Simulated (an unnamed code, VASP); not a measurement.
# W2C: VASP beside the unnamed code, part 2 of 2

Wanted: the spread between two codes on one cell, functional and k mesh. The cell is taken from a series of runs on this material, whose earlier steps may have relaxed, scaled, displaced or heated it; both programs get it as it stands.

VASP 6.6.1 and the unnamed code.

So far: Starting point; VASP: zone-centre phonons, PBE.

**3. The unnamed code: zone-centre phonons, PBE**

Level of this step: the unnamed code beside VASP: Kohn-Sham DFT, plane waves, PBE (unnamed code).

The unnamed code runs on its PAW soft_1 files.

The same cell, functional, mesh and smearing now go to the unnamed code, which takes its cutoff from its data sets.

input.yaml reads:

```yaml
crystal:
  lattice:
    - [2.8739283236, 0.0, 0.0]
    - [-1.4369641618, 2.6133396839, 0.0]
    - [0.0, 0.0, 28.6]
  atoms:
    - { symbol: C, position: [0.0, 0.0, 0.3496503497] }
    - { symbol: W, position: [0.3257958609, 0.6515917217, 0.3934439814] }
    - { symbol: W, position: [0.6742041391, 0.3484082783, 0.305856718] }
  periodic: [true, true, false]
kpoints:
  mp_grid: { grid: [18, 18, 1] }
hamiltonian:
  xc: pbe
  pseudopotentials: { kind: paw, paw: { folder: soft_1 } }
scf:
  occupations: { method: methfessel_paxton, width: 0.2 }
output:
  eigenvalues: true
phonons:
  method: dfpt
```

On the command line:

```
$ dft run input.yaml --threads 4 --pin off --max-ram 16384MiB --backend cpu --events-out ev --progress --plain --runs-dir out
```

Numbers of over 12 decimals in the logs are rounded to 6 here.

The program printed:

```text
Warning: crystal.symmetry: narrowed to the stabiliser of the run's FFT grids — unitary ops 4 → 2. A phonons.method: dfpt run fills in the rows of the dynamical matrix that it does not solve by its symmetry operations, which is exact only for operations that map its FFT grids onto themselves: filled in by any other, the frequencies could depend on the order in which like atoms are typed, or, by more than the grids' own error, on where the crystal sits among the grids' points. Excluded: 2 operations. The run can therefore solve more perturbations, solve them on more k-points, or both, and cost more. [rest of the remark cut]
Engine: dft, aarch64-unknown-linux-gnu
Pseudopotentials: kind: paw
Pseudopotential: C, paw, valence charge 4, recommended cutoff 420 eV (normal), soft_1/C.paw
Pseudopotential: W, paw, valence charge 14, recommended cutoff 420 eV (normal), soft_1/W.paw
Functional definition: PBE
  parameter kappa = 0.804
  parameter beta = 0.066725
  exchange = pbe_x(kappa = kappa, mu = beta*pi^2/3)
  correlation = pbe_c(beta = beta)
Crystal: 3 atoms, lattice volume = 214.802 Å³
Basis set: ecut = 420 eV, 4123 PW (Γ), exchange–correlation on 40×40×384 points (8 copies of the dense FFT grid, shifted against one another)
Bands: 20, of which v1, the nominal top of the filled ones, is band 16 counted from 1 (15 counted from 0)
Symmetry: 4 space group operations
k-points: 91 of 324 (irreducible under 2 space group operations, time reversal used)
Non-local potential: C, projectors of the file, l = 0: 2, l = 1: 2, l = 2: 1
Non-local potential: W, projectors of the file, l = 0: 3, l = 1: 2, l = 2: 2, l = 3: 1
PAW form: soft (Blöchl's): semilocal exchange-correlation on the pseudo side does not see the compensation charge
PAW one-centre angular grid: C, 110 points (default); XC on 64 Gauss nodes
PAW one-centre angular grid: W, 590 points (default); XC on 64 Gauss nodes
Initial density: superposition of atomic densities (neutral atoms: chi_scale 0, normalization atom)
Initial wavefunctions: pseudopotential atomic-orbital guess
Functional: x = pbe(κ = 0.804, μ = 0.219515), c = pbe(β = 0.066725)
SCF iter   1: F=—  HF=-21022.409146 eV  |F-HF|=—  |Δ(HF+E_count)|=         —  Δρ=5.22e-2  dr2=1.33e1  ethr=3.10e-3  ⟨swp⟩=11.5  Hψ=32777  notcnv=0
automatic band count: the SCF goes on with 24 bands, as 20 were too few: they end inside the smearing window of the response
preconditioner: auto → LDOS  [metal: Δε(μ)=0.026 eV  Ē_g=9.370 eV  σ=0.200 eV  W_gap=0.11  n_scr=18 (ndim 8)  ℏωp=10.1 eV  f_vac=0.742  D(μ)=2.03/eV (n_scr^D=10)  β→1.0]
SCF iter   2: F=—  HF=-21020.138017 eV  |F-HF|=—  |Δ(HF+E_count)|=    2.27e0  S|Δr|=    0.00e0  Δρ=2.55e-2  dr2=2.79e0  ethr=3.10e-3  ⟨swp⟩=5.2  Hψ=7385  notcnv=0  defer=255
SCF iter   3: F=—  HF=-21019.657747 eV  |F-HF|=—  |Δ(HF+E_count)|=   4.80e-1  S|Δr|=    0.00e0  Δρ=4.53e-3  dr2=1.17e-1  ethr=3.10e-3  ⟨swp⟩=3.9  Hψ=5975  notcnv=0  defer=232
SCF iter   4: F=—  HF=-21019.634268 eV  |F-HF|=—  |Δ(HF+E_count)|=   2.35e-2  S|Δr|=    0.00e0  Δρ=1.17e-3  dr2=2.91e-3  ethr=3.65e-4  ⟨swp⟩=3.5  Hψ=5037  notcnv=0  defer=231
SCF iter   5: F=—  HF=-21019.635218 eV  |F-HF|=—  |Δ(HF+E_count)|=   9.50e-4  S|Δr|=    0.00e0  Δρ=2.49e-4  dr2=1.59e-4  ethr=9.09e-6  ⟨swp⟩=4.1  Hψ=4790  notcnv=0  defer=231
SCF iter   6: F=—  HF=-21019.635302 eV  |F-HF|=—  |Δ(HF+E_count)|=   8.37e-5  S|Δr|=    0.00e0  Δρ=7.39e-5  dr2=1.25e-5  ethr=4.98e-7  ⟨swp⟩=3.8  Hψ=4226  notcnv=0  defer=231
SCF iter   7: F=—  HF=-21019.635324 eV  |F-HF|=—  |Δ(HF+E_count)|=   2.20e-5  S|Δr|=    0.00e0  Δρ=2.00e-5  dr2=1.27e-6  ethr=3.91e-8  ⟨swp⟩=3.9  Hψ=4382  notcnv=0  defer=231
SCF iter   8: F=—  HF=-21019.635442 eV  |F-HF|=—  |Δ(HF+E_count)|=   1.18e-4  S|Δr|=    0.00e0  Δρ=3.97e-6  dr2=3.11e-8  ethr=3.97e-9  ⟨swp⟩=3.3  Hψ=4092  notcnv=0  defer=231
SCF iter   9: F=—  HF=-21019.635442 eV  |F-HF|=—  |Δ(HF+E_count)|=   2.05e-7  S|Δr|=    0.00e0  Δρ=8.16e-7  dr2=1.36e-9  ethr=9.71e-11  ⟨swp⟩=4.0  Hψ=4660  notcnv=0  defer=231
SCF iter  10: F=—  HF=-21019.635442 eV  |F-HF|=—  |Δ(HF+E_count)|=   7.85e-9  S|Δr|=    0.00e0  Δρ=2.17e-7  dr2=1.08e-10  ethr=4.24e-12  ⟨swp⟩=4.1  Hψ=5073  notcnv=0  defer=231
SCF iter  11: F=-21019.635442 eV  HF=-21019.635442 eV  |F-HF|=9.82e-11  |Δ(HF+E_count)|=   1.39e-9  S|Δr|=    0.00e0  Δρ=3.37e-8  dr2=1.61e-12  ethr=1.00e-12  ⟨swp⟩=25.9  Hψ=22907  notcnv=0
SCF 1 converged in 11 iterations: F = -21019.635442 eV  dr2 = 1.61e-12
  greatest PAW one-centre occupation: 0.999 electrons in one spin orbital (limit 2), on the W atom at site 2 (counted from 0), in its partial waves of l = 0
DFPT response loops at Γ: preconditioner auto → none (partly filled bands, converged f_vac=0.745); β = 0.50; Broyden in place of MSR1
SCF converged after 11 iterations
Stability not checked: this state was not tested for a lower state beside it, because cold or Methfessel-Paxton smearing, or corrected tetrahedra, fill the levels in a way that the test cannot read (fill_not_monotonic; see scf.lower_state_search)
Free energy (F): -21019.635442 eV
Harris-Foulkes:  -21019.635442 eV  (|F-HF|=9.82e-11)
Internal energy: -21019.638700 eV  (E = F + TS)
E sigma→0 (E₀):  -21019.636257 eV
Entropy (-TS):   0.003258 eV (1.086 meV/atom)
Fermi energy:    -5.170431 eV
Step filling:    the computed levels leave a gap of 0.0041 eV = 0.0 smearing widths at the electron count; against every level under it full and every level over it empty, smearing changes F+E_penalty+E_count by +0.123 meV and its σ→0 estimate by -0.692 meV
--- Per-component energies (eV) ---
  E_band       = -1002.668238
  E_kinetic    = 926.840623
  E_local      = -71553.223331  (includes V_loc(G=0)·N_el)
  E_nonlocal   = -26.947501
  E_hartree    = 35249.637516
  E_xc         = -579.693816
  E_vxc        = -517.064547  (∫ρ·V_xc dr)
  E_paw        = -17255.114445  (= ΣΔE_a)
  E_vpaw       = -331.548660  (= ΣTr[D̂ρ^β])
  E_aug_tail   = 0.000305  (compensation charges beyond the density's cutoff)
  E_ewald      = 32218.861949
  E_smearing   = 0.003258  (= −TS)
  E_closure    = -0.000000  (closes the sum)
  Σ components = -21019.635442   (vs F -21019.635442, Δ=0.00e0)
--- Band table (eV; the first three rows and the last of 91) ---
  k-point 0: bands = [... 12 lower, -8.3144, -6.7393, -6.2098, -6.1651, -5.7446, -4.4438, -4.3360, -4.1177, ... 4 higher]
  k-point 1: bands = [... 12 lower, -8.2720, -6.8682, -6.2775, -6.1009, -5.6651, -4.5659, -4.3838, -4.0734, ... 4 higher]
  k-point 2: bands = [... 12 lower, -8.1799, -7.1650, -6.5171, -5.9438, -5.4363, -4.6664, -4.4427, -3.9735, ... 4 higher]
  k-point 90: bands = [... 12 lower, -7.9460, -7.1435, -6.5241, -5.5603, -4.1315, -3.3071, -2.4020, -1.2643, ... 4 higher]
  ° read free of the cell's end (the report's vacuum.weakly_bound_levels)
--- Phonons (Γ-DFPT): 9 representative perturbations + reference, on 91 of 324 k-points (Σ response iterations 46) ---
  ASR residual: 3.002e-5 → 0.000e0 eV/Å²; symmetrization residual: 4.205e-6 eV/Å²
  The last average, over the group as it would stand without the narrowing to the FFT grids, took up to 1.405e-6 eV/Å² of the zone centre's force constants
  ASR residual per site (eV/Å²): 3.00e-5 1.23e-5 1.21e-5
  Γ frequencies (cm⁻¹): 0.00 0.00 0.00 85.74 104.91 138.94 611.49 618.08 691.39
  non-analytic LO–TO correction: not included (Born effective charges unavailable; polar crystals: no LO–TO splitting at Γ)
```

Wall time 1.7 min (4 threads of Arm Neoverse V2, shared host); peak memory 1.5 GiB.

Reading the cycles: dr2 is the Hartree energy of the density residual (eV), the measure of convergence; HF is the Harris–Foulkes estimate of the energy, which meets the free energy F at convergence.

**4. Side by side**

Known differences besides the potentials themselves: the unnamed code cuts the interaction across the vacuum, VASP repeats the sheet with a dipole correction (LDIPOL); the data sets hold 32 valence electrons in the unnamed code (on its PAW soft_1 files) and 16 in VASP; the cutoff is 420 eV in the unnamed code and 600 eV in VASP. Total energies have different zeros and are not compared.

The two programs side by side:

| quantity | unnamed code | VASP | difference |
| --- | --- | --- | --- |
| frequency 1 of the sorted lists (cm⁻¹) | 0.0 | -50.8 | +50.8 |

That frequency is where the two lists differ most. Here are all the zone-centre modes by rising frequency (cm⁻¹; imaginary ones negative). Three are rigid translations and should lie at zero:

| program | modes |
| --- | --- |
| unnamed code | 0.0, 0.0, 0.0, 85.7, 104.9, 138.9, 611.5, 618.1, 691.4 |
| VASP | -50.8, 0.0, 0.0, 88.5, 106.4, 140.4, 616.9, 629.1, 654.0 |

Not compared: the zone-centre modes one by one (VASP has an acoustic mode far from zero). Where the cell holds vacuum, a pressure given here is an average over it and none of the material.

**5. Summary of results**

| Property | Result |
| --- | --- |
| difference in frequency 1 of the sorted lists (zone-centre phonons, PBE) | 51 cm⁻¹ |

In words: The difference in frequency 1 of the sorted lists is 51 cm⁻¹ (zone-centre phonons, PBE). The data sets hold unlike numbers of valence electrons (32 in the unnamed code and 16 in VASP), so part of the differences may come from the potentials. What causes the difference of the zone-centre phonons, PBE pair stays open here. Such differences can come from data sets, numerical settings and the points named under the comparisons, not from the functional's error against experiment.

**Rerun: the dipole correction in a response run**

The run discussed here is from an earlier part, so its input isn't shown above.

The input of VASP's phonon run of W2C at PBE combines linear response (IBRION = 8) with the dipole correction (LDIPOL). VASP doesn't warn of that, but in this version the combination can spoil the modes that move atoms along the normal. The modes show it: a free slab can be moved in any direction at no cost, so three of them must be zero, yet only two lie within 10 cm⁻¹ of zero.

The rerun leaves the dipole correction out. Changes to INCAR:

```diff
-LDIPOL = .TRUE.
-IDIPOL = 3
-DIPOL = 0.5 0.5 0.35
-LVHAR = .TRUE.
-KPAR = 2
+KPAR = 8
```

KPAR shares the k points among the ranks. The runs of the test:

| run | LDIPOL |
| --- | --- |
| first run | on |
| rerun | off |
| finite displacements | on |

The modes in cm⁻¹, with imaginary ones negative and each column sorted, so that a row need not be the same vibration throughout:

| no. | first run | rerun | finite displacements | unnamed code, unchanged |
| --- | --- | --- | --- | --- |
| 1 | -50.8 | 0.0 | -0.1 | 0.0 |
| 2 | 0.0 | 0.0 | 0.0 | 0.0 |
| 3 | 0.0 | 0.0 | 0.0 | 0.0 |
| 4 | 88.5 | 88.5 | 88.5 | 85.7 |
| 5 | 106.4 | 106.4 | 106.4 | 104.9 |
| 6 | 140.4 | 140.4 | 140.6 | 138.9 |
| 7 | 616.9 | 624.4 | 624.1 | 611.5 |
| 8 | 629.1 | 629.1 | 629.1 | 618.1 |
| 9 | 654.0 | 705.1 | 705.0 | 691.4 |

Finite displacements (IBRION = 6) are an independent check, and do work with the dipole correction. Row by row, the rerun and that check differ by at most 0.3 cm⁻¹. The first run was on 2 MPI ranks of Intel Xeon Platinum 8375C at 2.90GHz (Ice Lake), shared host. The new runs used another build of VASP 6.6.1, on 8 MPI ranks of AMD EPYC (Zen 3) in a virtual machine, shared host.

Row by row, the first run and the rerun differ most at no. 1 (-50.8 against 0.0 cm⁻¹) and no. 9 (654.0 against 705.1 cm⁻¹). Row by row, the rerun and the unnamed code differ most at no. 9 (705.1 against 691.4 cm⁻¹). These values supersede the first ones. Other numbers and conclusions above still rest on the first settings, and may be off too.

[Lines on the potential files, build, host, timing and source positions are cut from VASP's logs without a mark.]

[Logs are printed without paths, hosts, clocks, repeated set-up lines and the standing remarks that a program may print on its own settings, such as how far it seeks lower states.]

[Hosts, paths, dates, database ids (printed as entryN), source tags and the programs' standing remarks are cut or masked in the printed files.]

[VASP runs that did not converge can be left out without a line of their own.]
